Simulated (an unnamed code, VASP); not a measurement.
# CsPbBr3: VASP beside the unnamed code, part 2 of 2

Wanted: the spread between two codes on one cell, functional and k mesh. The cell is taken from a series of runs on this material, whose earlier steps may have relaxed, scaled, displaced or heated it; both programs get it as it stands.

VASP 6.6.1 and the unnamed code.

So far: The structure; the unnamed code: G0W0 gap, HSE06 form with 50 % exact exchange, screening 0.2078 1/A.

### Step 3. VASP: G0W0 gap, HSE06 form with 50 % exact exchange, screening 0.2078 1/A

Level of this step: G0W0 on HSE06 form with an exact-exchange share of 0.5; plane waves and PAW (Cs_sv_GW, Pb_d_GW, Br_GW) (VASP).

The same cell, functional and mesh now go to VASP, with its own data sets.

Lines of VASP's logs that name or quote its potential files are left out.

The run reads the wave functions of an earlier VASP run, which isn't shown here.

INCAR

```
SYSTEM = CsPbBr3
PREC = Accurate
ENCUT = 300
ISMEAR = 0
SIGMA = 0.01
LREAL = .FALSE.
LHFCALC = .TRUE.
AEXX = 0.5
GGA = PE
HFSCREEN = 0.2078
LASPH = .TRUE.
NBANDS = 901
PRECFOCK = Fast
ALGO = EVGW0
NELMGW = 1
ENCUTGW = 150
NOMEGA = 64
NBANDSGW = 31
LWAVE = .FALSE.
LCHARG = .FALSE.
```

POSCAR

```
CsPbBr3
1.0
    5.9486308200      0.0000000000      0.0000000000
    0.0000000000      5.9486308200      0.0000000000
    0.0000000000      0.0000000000      5.9486308200
Cs Pb Br
1 1 3
Direct
    0.0000000000      0.0000000000      0.0000000000
    0.5000000000      0.5000000000      0.5000000000
    0.5000000000      0.5000000000      0.0000000000
    0.5000000000      0.0000000000      0.5000000000
    0.0000000000      0.5000000000      0.5000000000
```

KPOINTS

```
Automatic mesh
0
Gamma
2 2 2
0 0 0
```

PAW data sets: Cs_sv_GW, Pb_d_GW and Br_GW (PBE family, release 64).

Run with:

```
$ export OMP_NUM_THREADS=3
$ mpirun -np 1 vasp_std
```

Numbers of over 12 decimals in the logs are rounded to 6 here.

The log of the run:

```text
[banner, memory and clock lines left out]
running    1 mpi-ranks, on    1 nodes
 distrk:  each k-point on    1 cores,    1 groups
 distr:  one band on    1 cores,    1 groups
 Offloading initialized ...    1 GPUs detected
 POSCAR found type information on POSCAR CsPbBr
 POSCAR found :  3 types and       5 ions
|                                                                             |
|           W    W    AA    RRRRR   N    N  II  N    N   GGGG   !!!           |
|           W    W   A  A   R    R  NN   N  II  NN   N  G    G  !!!           |
|           W    W  A    A  R    R  N N  N  II  N N  N  G       !!!           |
|           W WW W  AAAAAA  RRRRR   N  N N  II  N  N N  G  GGG   !            |
|           WW  WW  A    A  R   R   N   NN  II  N   NN  G    G                |
|           W    W  A    A  R    R  N    N  II  N    N   GGGG   !!!           |
|                                                                             |
|     The default for ENCUTGWSOFT is different in this version of VASP.       |
|     please manually set ENCUTGWSOFT =150 in the INCAR file.                 |
|                                                                             |

 LDA part: xc-table for (Slater+PW92), standard interpolation
 found WAVECAR, reading the header
 POSCAR, INCAR and KPOINTS ok, starting setup
 FFT: planning ... GRIDC
 FFT: planning ... GRID_SOFT
 FFT: planning ... GRID
 reading WAVECAR
 the WAVECAR file was read successfully
 initial charge from wavefunction

 The Fermi energy was updated, please check that it is located mid-gap
 values below the HOMO (VB) or above the LUMO (CB) will cause erroneous energies
 E-fermi :   1.1973

 calculate exact exchange contribution
 the WAVEDER file was read successfully
|                                                                             |
|           W    W    AA    RRRRR   N    N  II  N    N   GGGG   !!!           |
|           W    W   A  A   R    R  NN   N  II  NN   N  G    G  !!!           |
|           W    W  A    A  R    R  N N  N  II  N N  N  G       !!!           |
|           W WW W  AAAAAA  RRRRR   N  N N  II  N  N N  G  GGG   !            |
|           WW  WW  A    A  R   R   N   NN  II  N   NN  G    G                |
|           W    W  A    A  R    R  N    N  II  N    N   GGGG   !!!           |
|                                                                             |
|     Automatic setting of frequency mesh for GW failed. Frequency mesh       |
|     properly not suitable for determining QP energies. Consider             |
|     increasing number of kpoints.                                           |
|                                                                             |

energies w=
    0.000    0.000    1.679    0.000    3.354    0.000    5.022    0.000
    6.680    0.000    8.325    0.000    9.954    0.000   11.565    0.000
   13.157    0.000   14.729    0.000   16.280    0.000   17.810    0.000
   19.320    0.000   20.810    0.000   22.281    0.000   23.735    0.000
   25.174    0.000   26.599    0.000   28.012    0.000   29.416    0.000
   30.813    0.000   32.206    0.000   33.597    0.000   34.990    0.000
   36.388    0.000   37.793    0.000   39.209    0.000   40.640    0.000
   42.089    0.000   43.562    0.000   45.061    0.000   46.593    0.000
   48.162    0.000   49.774    0.000   51.435    0.000   53.153    0.000
   54.934    0.000   56.789    0.000   58.726    0.000   60.757    0.000
   62.895    0.000   65.154    0.000   67.551    0.000   70.105    0.000
   72.840    0.000   75.782    0.000   78.963    0.000   82.423    0.000
   86.205    0.000   90.368    0.000   94.979    0.000  100.125    0.000
  105.912    0.000  112.479    0.000  120.002    0.000  128.717    0.000
  138.936    0.000  151.092    0.000  165.796    0.000  183.940    0.000
  206.880    0.000  236.784    0.000  277.346    0.000  335.410    0.000
 responsefunction array rank=     912
 LDA part: xc-table for (Slater+PW92), standard interpolation

 allocating  64 responsefunctions rank=   912
 shmem allocating  64 responsefunctions rank=   912
 response function shared by NCSHMEM nodes    1
 Doing            64  frequencies on each core in blocks of            64
NQ=   1    0.0000    0.0000    0.0000,
|.........|.........|.........|.........|.........|.........|.........|.........
 performed        546000 updates of chi_q(r,r)
 total number of BLAS operations       3502.41 Gflops
NQ=   2    0.5000    0.0000    0.0000,
|.........|.........|.........|.........|.........|.........|.........|.........
 performed       1316000 updates of chi_q(r,r)
 total number of BLAS operations       8316.18 Gflops
NQ=   3    0.5000    0.5000    0.0000,
|.........|.........|.........|.........|.........|.........|.........|.........
 performed       2086000 updates of chi_q(r,r)
 total number of BLAS operations      13000.15 Gflops
NQ=   4    0.5000    0.5000    0.5000,
|.........|.........|.........|.........|.........|.........|.........|.........
 performed       2632000 updates of chi_q(r,r)
 total number of BLAS operations      16636.88 Gflops
 resolving degeneracies of screened two electron integrals

 calculate QP shifts <psi_nk| G(iteration)W_0 |psi_nk>: iteration 1
 entering main loop
```

OUTCAR, selected parts (step 3):

```text
ion  position               nearest neighbor table
   1  0.000  0.000  0.000-
   2  0.500  0.500  0.500-   3 2.97   4 2.97   5 2.97   3 2.97   4 2.97   5 2.97
   3  0.500  0.500  0.000-   2 2.97   2 2.97
   4  0.500  0.000  0.500-   2 2.97   2 2.97
   5  0.000  0.500  0.500-   2 2.97   2 2.97

  LATTYP: Found a simple cubic cell.
 ALAT       =     5.9486308200

 Subroutine GETGRP returns: Found 48 space group operations
 (whereof 48 operations were pure point group operations)

The static configuration has the point symmetry O_h .

 Found      4 irreducible k-points:

   k-points           NKPTS =      4   k-points in BZ     NKDIM =      8   number of bands    NBANDS=    901

   dimension x,y,z NGX =    36 NGY =   36 NGZ =   36
   dimension x,y,z NGXF=    72 NGYF=   72 NGZF=   72

   ENCUT  =  300.0 eV  22.05 Ry    4.70 a.u.   8.40  8.40  8.40*2*pi/ulx,y,z

   NELECT =      46.0000    total number of electrons

  energy-cutoff  :      300.00
  volume of cell :      210.50
      direct lattice vectors                 reciprocal lattice vectors
     5.948630820  0.000000000  0.000000000     0.168105910  0.000000000  0.000000000
     0.000000000  5.948630820  0.000000000     0.000000000  0.168105910  0.000000000
     0.000000000  0.000000000  5.948630820     0.000000000  0.000000000  0.168105910

 k-points in reciprocal lattice and weights: Automatic mesh
   0.00000000  0.00000000  0.00000000       0.125
   0.50000000  0.00000000  0.00000000       0.375
   0.50000000  0.50000000  0.00000000       0.375
   0.50000000  0.50000000  0.50000000       0.125

 E-fermi :   1.1973

 QP shifts <psi_nk| G(iteration)W_0 |psi_nk>: iteration 1
 for sc-GW calculations column KS-energies equals QP-energies in previous step
 and V_xc(KS)=  KS-energies - (<T + V_ion + V_H > + <T+V_H+V_ion>^1  + <V_x>^1)
 k-point   1 :       0.0000    0.0000    0.0000
  band No.  KS-energies  QP-energies   sigma(KS)   V_xc(KS)     V^pw_x(r,r')   Z            occupation Imag(sigma)
    ...
     20      -3.0138      -3.4364     -14.6286     -14.1212     -16.3242       0.8327       2.0000       0.5052
     21      -2.8646      -3.2566     -14.8149     -14.3445     -16.4579       0.8333       2.0000       0.4932
     22      -2.8646      -3.2566     -14.8149     -14.3445     -16.4579       0.8333       2.0000       0.4932
     23      -2.8646      -3.2566     -14.8149     -14.3445     -16.4579       0.8333       2.0000       0.4932
     24       4.3880       4.5549      -5.1015      -5.2909      -2.2874       0.8815       0.0000      -0.4006
     25       5.5752       5.8376      -5.0738      -5.3712      -2.3443       0.8826       0.0000      -0.4006
     26       5.5752       5.8376      -5.0738      -5.3712      -2.3443       0.8826       0.0000      -0.4006
     27       6.3619       6.6823      -5.8527      -6.2184      -2.9391       0.8760       0.0000      -0.4193
    ...

 k-point   2 :       0.5000    0.0000    0.0000
  band No.  KS-energies  QP-energies   sigma(KS)   V_xc(KS)     V^pw_x(r,r')   Z            occupation Imag(sigma)
    ...
     20      -3.1189      -3.5514     -14.4111     -13.8923     -16.0965       0.8336       2.0000       0.5055
     21      -2.9765      -3.3847     -14.6582     -14.1684     -16.3240       0.8334       2.0000       0.4996
     22      -2.9765      -3.3847     -14.6582     -14.1684     -16.3240       0.8334       2.0000       0.4996
     23      -2.1053      -2.6556     -15.1245     -14.4685     -16.2822       0.8389       2.0000       0.4223
     24       3.8568       4.0629      -9.0336      -9.2737      -5.9080       0.8583       0.0000      -0.4393
     25       5.8864       6.1249      -5.6471      -5.9188      -2.7839       0.8779       0.0000      -0.4190
     26       6.4260       6.5884      -5.2757      -5.4607      -2.3975       0.8776       0.0000      -0.4291
     27       6.6368       6.9676      -5.6888      -6.0653      -2.8799       0.8784       0.0000      -0.4196
    ...

 k-point   3 :       0.5000    0.5000    0.0000
  band No.  KS-energies  QP-energies   sigma(KS)   V_xc(KS)     V^pw_x(r,r')   Z            occupation Imag(sigma)
    ...
     20      -3.2371      -3.6783     -14.3698     -13.8401     -16.0765       0.8329       2.0000       0.5121
     21      -3.1699      -3.5560     -15.1046     -14.6414     -16.7494       0.8334       2.0000       0.4962
     22      -2.4979      -2.8989     -14.9880     -14.5060     -16.6104       0.8320       2.0000       0.4814
     23      -1.2238      -1.8734     -15.1636     -14.3949     -16.0163       0.8450       2.0000       0.3757
     24       3.3510       3.5631      -8.6739      -8.9204      -5.6211       0.8602       0.0000      -0.4212
     25       3.3510       3.5631      -8.6739      -8.9204      -5.6211       0.8602       0.0000      -0.4212
     26       6.2903       6.5014      -9.0521      -9.2986      -5.7870       0.8564       0.0000      -0.5020
     27       6.7756       7.1632      -5.8949      -6.3371      -2.9440       0.8767       0.0000      -0.4294
    ...

 k-point   4 :       0.5000    0.5000    0.5000
  band No.  KS-energies  QP-energies   sigma(KS)   V_xc(KS)     V^pw_x(r,r')   Z            occupation Imag(sigma)
    ...
     20      -2.4886      -2.8889     -15.0073     -14.5264     -16.6311       0.8325       2.0000       0.4815
     21      -2.4886      -2.8889     -15.0073     -14.5264     -16.6311       0.8325       2.0000       0.4815
     22      -2.4886      -2.8889     -15.0073     -14.5264     -16.6311       0.8325       2.0000       0.4815
     23      -0.4055      -1.1295     -15.2634     -14.4092     -15.8777       0.8475       2.0000       0.3418
     24       2.8001       3.0131      -8.1923      -8.4390      -5.2027       0.8630       0.0000      -0.4070
     25       2.8001       3.0131      -8.1923      -8.4390      -5.2027       0.8630       0.0000      -0.4070
     26       2.8001       3.0131      -8.1923      -8.4390      -5.2027       0.8630       0.0000      -0.4070
     27       5.9530       6.1858      -5.1581      -5.4229      -2.2758       0.8792       0.0000      -0.4130
    ...
```

### Step 4. Comparison

Known differences besides the potentials themselves: exact exchange at q = 0 is treated differently, which shows on coarse meshes; VASP keeps PBE cores, the unnamed code makes them for the functional; fixed occupations in the unnamed code, narrow Gaussian smearing in VASP; the data sets hold 44 valence electrons in the unnamed code (on its PAW soft_1 files) and 46 in VASP; the cutoff is 420 eV in the unnamed code and 300 eV in VASP; the unnamed code integrates over frequency by contour deformation, VASP on a grid of NOMEGA points; the unnamed code's G0W0 levels solve the quasiparticle equation, VASP's are linearised. Total energies have different zeros and are not compared.

Compared:

```csv
quantity,unnamed code,VASP,difference
G0W0 gap on the mesh (eV),3.65,4.14,-0.49
Kohn-Sham gap under it (eV),3.16,3.21,-0.04
```

VASP's log warns that its frequency grid doesn't suit quasiparticle energies on this mesh.

### Step 5. Results

| Quantity | Value |
| --- | --- |
| difference in G0W0 gap on the mesh (G0W0 gap, HSE06 form with 50 % exact exchange, screening 0.2078 1/A) | -0.49 eV |

**Reading.** The difference in G0W0 gap on the mesh is -0.49 eV (G0W0 gap, HSE06 form with 50 % exact exchange, screening 0.2078 1/A). The data sets hold unlike numbers of valence electrons (44 in the unnamed code and 46 in VASP), so part of the differences may come from the potentials. What causes the difference of the G0W0 gap, HSE06 form with 50 % exact exchange, screening 0.2078 1/A pair stays open here. Such differences can come from data sets, numerical settings and the points named under the comparisons, not from the functional's error against experiment.

### A fault in the set-up: too few frequencies

Before these numbers are used, one warning in the log of VASP's run of step 3 needs an answer:

```text
 -----------------------------------------------------------------------------
|                                                                             |
|           W    W    AA    RRRRR   N    N  II  N    N   GGGG   !!!           |
|           W    W   A  A   R    R  NN   N  II  NN   N  G    G  !!!           |
|           W    W  A    A  R    R  N N  N  II  N N  N  G       !!!           |
|           W WW W  AAAAAA  RRRRR   N  N N  II  N  N N  G  GGG   !            |
|           WW  WW  A    A  R   R   N   NN  II  N   NN  G    G                |
|           W    W  A    A  R    R  N    N  II  N    N   GGGG   !!!           |
|                                                                             |
|     Automatic setting of frequency mesh for GW failed. Frequency mesh       |
|     properly not suitable for determining QP energies. Consider             |
|     increasing number of kpoints.                                           |
|                                                                             |
 -----------------------------------------------------------------------------
```

With NOMEGA = 64 and the range left to VASP, the grid reaches 335 eV, and near 10 eV its points lie 1.61 eV apart. Its first step, 1.68 eV, is too large beside a starting gap of 3.21 eV. The warning suggests more k points, but the grid itself can be refined on the same mesh. A coarse grid also brings a wide broadening, because the default CSHIFT goes as OMEGAMAX/NOMEGA, and that shifts the quasiparticle levels.

The rerun takes more frequencies, sets the end of the grid's dense part (OMEGAMAX), and fixes CSHIFT so that grid and broadening can be tested one at a time. After a fresh ground state and empty bands, the GW step runs with these changes:

```diff
-NOMEGA = 64
+NOMEGA = 384
+MAXMEM = 1400
+OMEGAMAX = 30
+CSHIFT = 0.2
```

MAXMEM only caps each rank's memory. Started by `mpirun -np 17 vasp_std`, it gives these band edges in OUTCAR:

```text
 k-point   4 :       0.5000    0.5000    0.5000
  band No.  KS-energies  QP-energies   sigma(KS)   V_xc(KS)     V^pw_x(r,r')   Z            occupation Imag(sigma)
    ...
     23      -0.4056      -0.9282     -15.0556     -14.4092     -15.8777       0.8085       2.0000       0.0203
     24       2.8001       2.7513      -8.4985      -8.4390      -5.2027       0.8218       0.0000      -0.0362
```

The series that tests it:

| run | NOMEGA | OMEGAMAX (eV) | CSHIFT (eV) | spacing near 10 eV (eV) | grid warning | gap (eV) |
| --- | --- | --- | --- | --- | --- | --- |
| first run | 64 | default | default | 1.61 | yes | 4.143 |
| the same again | 64 | default | default | 1.61 | yes | 4.143 |
| test | 192 | 30 | 0.4 | 0.30 | no | 3.692 |
| test | 192 | 30 | 0.2 | 0.30 | no | 3.684 |
| rerun | 384 | 30 | 0.2 | 0.15 | no | 3.679 |

Doubling the grid from 192 to 384 points moves the gap by 4 meV, and the warning is gone. Halving the broadening from 0.4 to 0.2 eV moves it by 8 meV. The rerun is thus converged in the frequency integration to about 0.02 eV. Differences are taken before rounding. The first run was on 1 × NVIDIA H100 80GB HBM3 (shared with other runs) with 1 MPI rank × 3 threads of AMD EPYC 7R13 (Zen 3), shared host. The new runs used another build of VASP 6.6.1, on 17 MPI ranks of AMD EPYC (Zen 3) in a virtual machine, shared host.

The quasiparticle gap on this mesh is 3.68 eV, not 4.14 eV: the first grid put it 0.46 eV (13 %) too high. The GW correction to the starting gap is +0.47 eV in place of +0.94 eV. Any other number that rests on VASP's first quasiparticle levels is still that of the coarse grid. Convergence in the bands, the response cutoff and the k mesh is a separate matter, which this test doesn't settle.

Beside the unnamed code, whose run is unchanged:

| quantity (eV) | unnamed code | VASP, first | VASP, rerun | difference, first | difference, rerun |
| --- | --- | --- | --- | --- | --- |
| G0W0 gap | 3.65 | 4.14 | 3.68 | -0.49 | -0.03 |

The two programs' G0W0 gaps were 0.49 eV apart, and now are 0.03 eV apart. Most of the first difference came from VASP's frequency grid.

[Lines on the potential files, build, host, timing and source positions are cut from VASP's logs without a mark.]

[Logs are printed without paths, hosts, clocks, repeated set-up lines and the standing remarks that a program may print on its own settings, such as how far it seeks lower states.]

[Hosts, paths, dates, database ids (printed as entryN), source tags and the programs' standing remarks are cut or masked in the printed files.]

[VASP runs that did not converge can be left out without a line of their own.]
